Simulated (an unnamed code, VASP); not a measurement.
# SnTeS in two plane-wave programs, part 2 of 2

One calculation is typed for both programs; each brings its own data sets. How far apart do they land? The cell is taken from a series of runs on this material, whose earlier steps may have relaxed, scaled, displaced or heated it; both programs get it as it stands.

VASP 6.6.1 and the unnamed code.

So far: Set-up; VASP: zone-centre phonons, PBE, pair 1.

## Step 3: unnamed code: zone-centre phonons, PBE, pair 1

Level of this step: the unnamed code beside VASP: Kohn-Sham DFT, plane waves, PBE (unnamed code).

The unnamed code runs on its PAW soft_1 files.

The same cell, functional, mesh and smearing now go to the unnamed code, which takes its cutoff from its data sets.

File input.yaml:

```yaml
crystal:
  lattice:
    - [3.817189417, 0.0, 0.0]
    - [-1.9085947085, 3.3057830062, 0.0]
    - [0.0, 0.0, 30.0]
  atoms:
    - { symbol: Sn, position: [0.0, 0.0, 0.3378436093] }
    - { symbol: S, position: [0.3333333333, 0.6666666667, 0.3858569715] }
    - { symbol: Te, position: [0.6666666667, 0.3333333333, 0.2729660858] }
  periodic: [true, true, false]
kpoints:
  mp_grid: { grid: [12, 12, 1] }
hamiltonian:
  xc: pbe
  pseudopotentials: { kind: paw, paw: { folder: soft_1 } }
scf:
  occupations: { method: methfessel_paxton, width: 0.2 }
output:
  eigenvalues: true
phonons:
  method: dfpt
```

Started as:

```
> dft run input.yaml --threads 8 --pin off --max-ram 16384MiB --backend cpu --events-out ev --progress --plain --runs-dir out
```

Numbers of over 12 decimals in the logs are rounded to 6 here.

The program printed:

```text
Engine: dft, aarch64-unknown-linux-gnu
Pseudopotentials: kind: paw
Pseudopotential: Sn, paw, valence charge 14, recommended cutoff 420 eV (normal), soft_1/Sn.paw
Pseudopotential: S, paw, valence charge 6, recommended cutoff 420 eV (normal), soft_1/S.paw
Pseudopotential: Te, paw, valence charge 16, recommended cutoff 420 eV (normal), soft_1/Te.paw
Functional definition: PBE
  parameter kappa = 0.804
  parameter beta = 0.066725
  exchange = pbe_x(kappa = kappa, mu = beta*pi^2/3)
  correlation = pbe_c(beta = beta)
Crystal: 3 atoms, lattice volume = 378.564 Å³
Basis set: ecut = 420 eV, 7397 PW (Γ), exchange–correlation on 54×54×432 points (8 copies of the dense FFT grid, shifted against one another)
Bands: 22, of which v1, the nominal top of the filled ones, is band 18 counted from 1 (17 counted from 0)
Symmetry: 6 space group operations
k-points: 43 of 144 (irreducible under 2 space group operations, time reversal used)
Non-local potential: Sn, projectors of the file, l = 0: 2, l = 1: 2, l = 2: 2, l = 3: 1
Non-local potential: S, projectors of the file, l = 0: 2, l = 1: 2, l = 2: 1
Non-local potential: Te, projectors of the file, l = 0: 2, l = 1: 2, l = 2: 2, l = 3: 1
PAW form: soft (Blöchl's): semilocal exchange-correlation on the pseudo side does not see the compensation charge
PAW one-centre angular grid: Sn, 590 points (default); XC on 64 Gauss nodes
PAW one-centre angular grid: S, 110 points (default); XC on 64 Gauss nodes
PAW one-centre angular grid: Te, 590 points (default); XC on 64 Gauss nodes
Initial density: superposition of atomic densities (neutral atoms: chi_scale 0, normalization atom)
Initial wavefunctions: pseudopotential atomic-orbital guess
Functional: x = pbe(κ = 0.804, μ = 0.219515), c = pbe(β = 0.066725)
SCF iter   1: F=—  HF=-13907.138803 eV  |F-HF|=—  |Δ(HF+E_count)|=         —  Δρ=1.37e-2  dr2=1.57e0  ethr=3.10e-3  ⟨swp⟩=14.6  Hψ=7820  notcnv=0
preconditioner: auto → LDOS  [metal: Δε(μ)=0.019 eV  Ē_g=8.895 eV  σ=0.200 eV  W_gap=0.08  n_scr=16 (ndim 8)  ℏωp=7.6 eV  f_vac=0.750  D(μ)=1.28/eV (n_scr^D=6)  β→1.0]
SCF iter   2: F=—  HF=-13906.910443 eV  |F-HF|=—  |Δ(HF+E_count)|=   2.28e-1  S|Δr|=    0.00e0  Δρ=7.56e-3  dr2=6.21e-1  ethr=3.10e-3  ⟨swp⟩=5.0  Hψ=2587  notcnv=0
SCF iter   3: F=—  HF=-13906.821528 eV  |F-HF|=—  |Δ(HF+E_count)|=   8.89e-2  S|Δr|=    0.00e0  Δρ=1.35e-3  dr2=1.68e-2  ethr=1.72e-3  ⟨swp⟩=2.7  Hψ=1661  notcnv=0
SCF iter   4: F=—  HF=-13906.821625 eV  |F-HF|=—  |Δ(HF+E_count)|=   9.69e-5  S|Δr|=    0.00e0  Δρ=4.90e-4  dr2=2.30e-3  ethr=4.66e-5  ⟨swp⟩=3.1  Hψ=1870  notcnv=0
SCF iter   5: F=—  HF=-13906.821262 eV  |F-HF|=—  |Δ(HF+E_count)|=   3.63e-4  S|Δr|=    0.00e0  Δρ=1.37e-4  dr2=9.36e-5  ethr=6.40e-6  ⟨swp⟩=2.7  Hψ=1678  notcnv=0
SCF iter   6: F=—  HF=-13906.821278 eV  |F-HF|=—  |Δ(HF+E_count)|=   1.65e-5  S|Δr|=    0.00e0  Δρ=3.48e-5  dr2=1.32e-5  ethr=2.60e-7  ⟨swp⟩=3.5  Hψ=1957  notcnv=0
SCF iter   7: F=—  HF=-13906.821280 eV  |F-HF|=—  |Δ(HF+E_count)|=   1.91e-6  S|Δr|=    0.00e0  Δρ=1.10e-5  dr2=1.19e-6  ethr=3.67e-8  ⟨swp⟩=3.0  Hψ=1512  notcnv=0
SCF iter   8: F=—  HF=-13906.821332 eV  |F-HF|=—  |Δ(HF+E_count)|=   5.15e-5  S|Δr|=    0.00e0  Δρ=2.91e-6  dr2=2.67e-8  ethr=3.32e-9  ⟨swp⟩=3.1  Hψ=2067  notcnv=0
SCF iter   9: F=—  HF=-13906.821332 eV  |F-HF|=—  |Δ(HF+E_count)|=   7.11e-8  S|Δr|=    0.00e0  Δρ=8.19e-7  dr2=2.47e-9  ethr=7.42e-11  ⟨swp⟩=3.6  Hψ=2317  notcnv=0
SCF iter  10: F=—  HF=-13906.821332 eV  |F-HF|=—  |Δ(HF+E_count)|=   1.18e-8  S|Δr|=    0.00e0  Δρ=1.81e-7  dr2=1.89e-10  ethr=6.86e-12  ⟨swp⟩=2.9  Hψ=1990  notcnv=0
SCF iter  11: F=-13906.821332 eV  HF=-13906.821332 eV  |F-HF|=5.64e-10  |Δ(HF+E_count)|=   2.45e-9  S|Δr|=    0.00e0  Δρ=4.26e-8  dr2=4.47e-12  ethr=1.00e-12  ⟨swp⟩=13.5  Hψ=8582  notcnv=0
SCF 1 converged in 11 iterations: F = -13906.821332 eV  dr2 = 4.47e-12
  greatest PAW one-centre occupation: 0.998 electrons in one spin orbital (limit 2), on the Te atom at site 2 (counted from 0), in its partial waves of l = 2
DFPT response loops at Γ: preconditioner auto → none (partly filled bands, converged f_vac=0.755); β = 0.50; Broyden in place of MSR1
SCF converged after 11 iterations
Stability not checked: this state was not tested for a lower state beside it, because cold or Methfessel-Paxton smearing, or corrected tetrahedra, fill the levels in a way that the test cannot read (fill_not_monotonic; see scf.lower_state_search)
Free energy (F): -13906.821332 eV
Harris-Foulkes:  -13906.821332 eV  (|F-HF|=5.64e-10)
Internal energy: -13906.820523 eV  (E = F + TS)
E sigma→0 (E₀):  -13906.821130 eV
Entropy (-TS):   -0.000809 eV (-0.270 meV/atom)
Fermi energy:    -5.039683 eV
--- Per-component energies (eV) ---
  E_band       = -854.318849
  E_kinetic    = 444.491089
  E_local      = -57727.138608  (includes V_loc(G=0)·N_el)
  E_nonlocal   = 245.382046
  E_hartree    = 28588.337549
  E_xc         = -335.748728
  E_vxc        = -262.958404  (∫ρ·V_xc dr)
  E_paw        = -9650.385789  (= ΣΔE_a)
  E_vpaw       = -730.770488  (= ΣTr[D̂ρ^β])
  E_aug_tail   = 0.000389  (compensation charges beyond the density's cutoff)
  E_ewald      = 24528.241529
  E_smearing   = -0.000809  (= −TS)
  E_closure    = 0.000000  (closes the sum)
  Σ components = -13906.821332   (vs F -13906.821332, Δ=0.00e0)
--- Band table (eV; the first three rows and the last of 43) ---
  k-point 0: bands = [... 14 lower, -6.9585, -6.9585, -4.6729, -4.6729, -4.5186, -1.9957, -1.3074, -1.3074]
  k-point 1: bands = [... 14 lower, -7.2649, -7.0586, -5.3468, -4.7750, -4.1581, -1.7760 (-1.7760°), -1.3889, -1.1539]
  k-point 2: bands = [... 14 lower, -7.3122, -7.1914, -6.4420, -5.0193, -3.8761, -2.0463, -0.8657, -0.8217]
  k-point 42: bands = [... 14 lower, -9.1820, -8.2575, -7.2164, -6.4552, -4.3387, -1.5684, -0.8787, -0.2350]
  ° read free of the cell's end (the report's vacuum.weakly_bound_levels)
--- Phonons (Γ-DFPT): 6 representative perturbations + reference, on 43 of 144 k-points (Σ response iterations 25) ---
  k mesh reduced under 2 symmetry operations, with k and −k counted as one. Each operation leaves every solved perturbation unchanged. A smaller set is not used because it would not reduce the number of displacements times k-points to solve
  ASR residual: 1.157e-4 → 0.000e0 eV/Å²; symmetrization residual: 1.137e-5 eV/Å²
  ASR residual per site (eV/Å²): 1.16e-4 1.80e-5 9.72e-6
  Γ frequencies (cm⁻¹): 0.00 0.00 0.00 81.02 81.02 135.28 172.52 172.52 295.88
  non-analytic LO–TO correction: not included (Born effective charges unavailable; polar crystals: no LO–TO splitting at Γ)
```

It took 77 s on 8 threads of Arm Neoverse N1, shared host; peak memory 1.8 GiB.

Reading the cycles: dr2 is the Hartree energy of the density residual (eV), the measure of convergence; HF is the Harris–Foulkes estimate of the energy, which meets the free energy F at convergence.

## Step 4: Comparison

Known differences besides the potentials themselves: the unnamed code cuts the interaction across the vacuum, VASP repeats the sheet with a dipole correction (LDIPOL); the data sets hold 36 valence electrons in the unnamed code (on its PAW soft_1 files) and 26 in VASP; the cutoff is 420 eV in the unnamed code and 500 eV in VASP. Total energies have different zeros and are not compared.

Both answers:

```tsv
quantity	unnamed code	VASP	difference
frequency 1 of the sorted lists (cm⁻¹)	0.0	-39.2	+39.2
```

That frequency is where the two lists differ most. Here are all the zone-centre modes by rising frequency (cm⁻¹; imaginary ones negative). Three are rigid translations and should lie at zero:

```tsv
program	modes
unnamed code	0.0, 0.0, 0.0, 81.0, 81.0, 135.3, 172.5, 172.5, 295.9
VASP	-39.2, -0.1, -0.1, 81.3, 81.3, 122.0, 171.0, 171.0, 324.4
```

Not compared: the zone-centre modes one by one (VASP has an acoustic mode far from zero). Where the cell holds vacuum, a pressure given here is an average over it and none of the material.

## Step 5: Further runs

Further runs change the set-up of one program: the unnamed code's method, potentials or start, or VASP's data sets, cutoff or form of LDA. The table gives that difference for each run.

```tsv
run	frequency 1 of the sorted lists (cm⁻¹)
as above	39
VASP with the data sets Sn_sv_GW, S and Te and a cutoff of 600 eV	230
```

## Step 6: VASP: zone-centre phonons, PBE, pair 2

Second derivatives magnify differences that forces hide, and they need a tight electronic threshold.

File INCAR:

```
SYSTEM = SnTeS
PREC = Accurate
ENCUT = 500
EDIFF = 1E-08
NELM = 120
ISMEAR = 1
SIGMA = 0.2
LREAL = .FALSE.
ALGO = Normal
GGA = PE
NBANDS = 19
LORBIT = 11
LWAVE = .FALSE.
LCHARG = .FALSE.
ISIF = 2
LDIPOL = .TRUE.
IDIPOL = 3
DIPOL = 0.5 0.5 0.332
LVHAR = .TRUE.
IBRION = 8
LASPH = .TRUE.
GGA_COMPAT = .FALSE.
NELMDL = -8
KPAR = 2
```

File POSCAR:

```
SnTeS
1.0
    3.7782385046      0.0000000000      0.0000000000
   -1.8891192523      3.3732479654      0.0000000000
    0.0000000000      0.0000000000     30.0000000000
Sn S Te
1 1 1
Direct
    0.9979194606      0.9958389211      0.3377698271
    0.3317293985      0.6634587969      0.3855992633
    0.6703511410      0.3407022820      0.2732975762
```

File KPOINTS:

```
Automatic mesh
0
Gamma
12 12 1
0 0 0
```

PAW data sets: Sn_d, S and Te (PBE family, release 64).

Started as:

```
> mpirun -np 2 vasp_std
```

The program printed:

```text
[... set-up lines as in an earlier step ...]
 entering main loop
       N       E                     dE             d eps       ncg     rms          rms(c)
DAV:   1     0.168472428199E+03    0.16847E+03   -0.10157E+04  1978   0.987E+02
DAV:   2     0.793647456613E+01   -0.16054E+03   -0.15710E+03  2129   0.213E+02
DAV:   3    -0.112620732991E+02   -0.19199E+02   -0.19085E+02  2142   0.846E+01
DAV:   4    -0.118271811254E+02   -0.56511E+00   -0.56381E+00  2367   0.172E+01
[...]
DAV:  32    -0.115196181532E+02   -0.32300E-07    0.12243E-10  1804   0.680E-05    0.454E-05
DAV:  33    -0.115196181634E+02   -0.10262E-07    0.31932E-10  1572   0.357E-05    0.489E-05
DAV:  34    -0.115196181686E+02   -0.51341E-08    0.36781E-10  1511   0.212E-05
   1 F= -.11519618E+02 E0= -.11519703E+02  d E =0.253866E-03
 Linear response reoptimize wavefunctions to high precision
DAV:   1    -0.115196181707E+02   -0.21632E-08    0.36381E-10  1604   0.125E-05
DAV:   2    -0.115196181707E+02    0.23647E-10    0.37400E-10  1287   0.538E-06
 Linear response DOF=           9
 Linear response progress:
[...]
RMM:   9    -0.423051507023E-01   -0.40363E-06    0.15812E-07  3381   0.223E-04    0.259E-05
RMM:  10    -0.423051581807E-01   -0.74784E-08    0.17684E-07  3648   0.649E-05    0.138E-05
RMM:  11    -0.423051488769E-01    0.93038E-08    0.27024E-08  3418   0.303E-05    0.449E-06
 first order change of Fermi-energy   0.85875E-01
 force on displaced ion       3 direction 2 :   0.000  -1.858  -0.030
 Linear response progress:
  Degree of freedom:   9/  9
       N       E                     dE             d eps       ncg     rms          rms(c)
RMM:   1    -0.826296430851E-01   -0.82630E-01    0.51240E-02  3554   0.152E+00
RMM:   2    -0.737256626276E-01    0.89040E-02   -0.93096E-03  3332   0.468E-01    0.213E-01
RMM:   3    -0.737225157944E-01    0.31468E-05   -0.59412E-03  3237   0.318E-01    0.195E-01
RMM:   4    -0.712224191926E-01    0.25001E-02   -0.83462E-04  2929   0.139E-01    0.626E-02
[...]
RMM:  24    -0.715066838090E-01   -0.49140E-07   -0.58819E-10  3054   0.398E-06    0.520E-07
RMM:  25    -0.715067031769E-01   -0.19368E-07    0.20729E-09  2455   0.306E-06    0.268E-07
RMM:  26    -0.715067099282E-01   -0.67513E-08   -0.73966E-11  2372   0.282E-06    0.108E-07
 first order change of Fermi-energy  -0.11735E+01
 force on displaced ion       3 direction 3 :   0.000  -0.039  -5.836
 Linear response finished
```

OUTCAR, selected parts (step 6):

```text
  Total        0.9359701      0.5775869     -0.0019826      0.0000000      0.0043702      0.0000000
  in kB        3.9220548      2.4202992     -0.0083078      0.0000000      0.0183126      0.0000000
  external PRESSURE =       2.1113488 kB  Pullay stress =       0.0000000 kB

 POSITION                                       TOTAL-FORCE (eV/Angst)
 -----------------------------------------------------------------------------------
      1.88912      3.35921     10.13309         0.000000     -0.002328      0.006344
      0.00000      2.23801     11.56798        -0.000000      0.002607      0.001077
      1.88912      1.14927      8.19893        -0.000000     -0.000279     -0.007421
 -----------------------------------------------------------------------------------
    total drift:                               -0.000000      0.000223     -0.000752

[... 2 further parts left out ...]
```

## Step 7: unnamed code: zone-centre phonons, PBE, pair 2

The same cell, functional, mesh and smearing now go to the unnamed code, which takes its cutoff from its data sets.

The cell is taken from a series of runs on this material, whose earlier steps may have relaxed, scaled, displaced or heated it; both programs get it as it stands.

input.yaml, the sections that differ from step 3:

```yaml
crystal:
  lattice:
    - [3.7782385046, 0.0, 0.0]
    - [-1.8891192523, 3.3732479654, 0.0]
    - [0.0, 0.0, 30.0]
  atoms:
    - { symbol: Sn, position: [-0.0020805394, -0.0041610789, 0.3377698271] }
    - { symbol: S, position: [0.3317293984, 0.6634587969, 0.3855992633] }
    - { symbol: Te, position: [0.670351141, 0.340702282, 0.2732975762] }
  periodic: [true, true, false]
# kpoints, hamiltonian, scf, output, phonons: as in step 3
```

Started as:

```
> dft run input.yaml --threads 8 --pin off --max-ram 16384MiB --backend cpu --events-out ev --progress --plain --runs-dir out
```

The program printed:

```text
zone centre: on kpoints.mp_grid the ground state, and the responses unless they are solved on pairs of k-points, stand on 43 of the mesh's 144 k-points, reduced under 2 symmetry operations, with k and −k counted as one. Each operation leaves every solved displacement unchanged or reverses it
[...]
Crystal: 3 atoms, lattice volume = 382.348 Å³
[...]
k-point 2: bands = [... 14 lower, -7.2533, -7.1839, -6.5395, -4.9291, -3.9065, -2.0439, -0.9413, -0.7785]
  k-point 42: bands = [... 14 lower, -9.2033, -8.2033, -7.2065, -6.4618, -4.4083, -1.5584, -0.9340, -0.3735]
  ° read free of the cell's end (the report's vacuum.weakly_bound_levels)
[...]
ASR residual: 5.242e-5 → 0.000e0 eV/Å²; symmetrization residual: 1.417e-5 eV/Å²
  ASR residual per site (eV/Å²): 4.26e-5 5.24e-5 2.92e-5
  Γ frequencies (cm⁻¹): 0.00 0.00 0.00 79.88 84.96 137.05 161.44 177.11 293.20
[...]
[key lines of the parts left out:]
SCF converged after 11 iterations
Free energy (F): -13906.827482 eV
Fermi energy:    -5.084807 eV
```

Wall time 1.7 min (8 threads of Arm Neoverse N1, shared host); peak memory 1.8 GiB.

## Step 8: Differences

What differs besides the data sets and the points named for the pairs above, as far as they apply: the data sets hold 36 valence electrons in the unnamed code (on its PAW soft_1 files) and 26 in VASP. Total energies have different zeros and are not compared.

The two programs side by side:

```tsv
quantity	unnamed code	VASP	difference
frequency 1 of the sorted lists (cm⁻¹)	0.0	-49.5	+49.5
```

That frequency is where the two lists differ most. Here are all the zone-centre modes by rising frequency (cm⁻¹; imaginary ones negative). Three are rigid translations and should lie at zero:

```tsv
program	modes
unnamed code	0.0, 0.0, 0.0, 79.9, 85.0, 137.1, 161.4, 177.1, 293.2
VASP	-49.5, -0.1, -0.1, 80.2, 85.1, 126.9, 160.0, 175.7, 303.5
```

Not compared: the zone-centre modes one by one (VASP has an acoustic mode far from zero). Where the cell holds vacuum, a pressure given here is an average over it and none of the material.

## Step 9: Outcome

- difference in frequency 1 of the sorted lists (zone-centre phonons, PBE, pair 1): 39 cm⁻¹
- difference in frequency 1 of the sorted lists (zone-centre phonons, PBE, pair 2): 49 cm⁻¹

The difference in frequency 1 of the sorted lists is 39 cm⁻¹ (zone-centre phonons, PBE, pair 1). The data sets hold unlike numbers of valence electrons (36 in the unnamed code and 26 in VASP), so part of the differences may come from the potentials. Zone-centre phonons, PBE, pair 1, VASP with the data sets Sn_sv_GW, S and Te and a cutoff of 600 eV: the difference in frequency 1 of the sorted lists goes from 39 to 230 cm⁻¹. What causes the difference of the zone-centre phonons, PBE, pair 2 pair stays open here. Such differences can come from data sets, numerical settings and the points named under the comparisons, not from the functional's error against experiment.

## Rerun: the dipole correction in a response run

The input of VASP's phonon run in step 6 combines linear response (IBRION = 8) with the dipole correction (LDIPOL). VASP doesn't warn of that, but in this version the combination can spoil the modes that move atoms along the normal. The modes show it: a free slab can be moved in any direction at no cost, so three of them must be zero, yet only two lie within 10 cm⁻¹ of zero.

The rerun leaves the dipole correction out. Changes to INCAR:

```diff
-LDIPOL = .TRUE.
-IDIPOL = 3
-DIPOL = 0.5 0.5 0.332
-LVHAR = .TRUE.
-KPAR = 2
+KPAR = 8
```

KPAR shares the k points among the ranks. Before and after:

| run | LDIPOL |
| --- | --- |
| first run | on |
| rerun | off |
| finite displacements | on |

The modes in cm⁻¹, with imaginary ones negative and each column sorted, so that a row need not be the same vibration throughout:

| no. | first run | rerun | finite displacements | unnamed code, unchanged |
| --- | --- | --- | --- | --- |
| 1 | -49.5 | -0.5 | -0.1 | 0.0 |
| 2 | -0.1 | -0.4 | -0.1 | 0.0 |
| 3 | -0.1 | -0.3 | 0.0 | 0.0 |
| 4 | 80.2 | 80.5 | 80.1 | 79.9 |
| 5 | 85.1 | 85.3 | 85.2 | 85.0 |
| 6 | 126.9 | 137.6 | 137.5 | 137.1 |
| 7 | 160.0 | 161.0 | 160.0 | 161.4 |
| 8 | 175.7 | 176.6 | 175.6 | 177.1 |
| 9 | 303.5 | 293.9 | 293.6 | 293.2 |

Finite displacements (IBRION = 6) are an independent check, and do work with the dipole correction. Row by row, the rerun and that check differ by at most 1.1 cm⁻¹. Differences are taken before rounding. The first run was on 2 MPI ranks of AMD EPYC 9R45 (Zen 5), shared host. The new runs used another build of VASP 6.6.1, on 8 MPI ranks of AMD EPYC (Zen 4) in a virtual machine, shared host.

The same test was made on these other runs of the study (modes are numbered from the lowest):

| run | quantity | first | rerun |
| --- | --- | --- | --- |
| PBE phonon run, Sn_d + S + Te, first cell vector 3.817 Å | mode 1 (cm⁻¹) | -39.2 | -0.1 |
|  | mode 9 (cm⁻¹) | 324.4 | 296.0 |
| PBE phonon run, Sn_sv_GW + S + Te, first cell vector 3.817 Å | mode 1 (cm⁻¹) | -229.7 | -1.4 |
|  | mode 9 (cm⁻¹) | 418.4 | 295.2 |

The run with the data sets Sn_sv_GW, S and Te had the dipole correction on too, so the difference in frequency given for it above doesn't measure what the data sets change. Row by row, its rerun and the unnamed code differ by at most 1.5 cm⁻¹.

Row by row, the first run and the rerun differ most at no. 1 (-49.5 against -0.5 cm⁻¹), no. 6 (126.9 against 137.6 cm⁻¹) and no. 9 (303.5 against 293.9 cm⁻¹). Row by row, the rerun and the unnamed code differ by at most 0.7 cm⁻¹. The new values replace the first ones. Whatever else rests on the first run is still printed as it gave it, and may be off too.

[Lines on the potential files, build, host, timing and source positions are cut from VASP's logs without a mark.]

[Logs are printed without paths, hosts, clocks, repeated set-up lines and the standing remarks that a program may print on its own settings, such as how far it seeks lower states.]

[Hosts, paths, dates, database ids (printed as entryN), source tags and the programs' standing remarks are cut or masked in the printed files.]

[VASP runs that did not converge can be left out without a line of their own.]
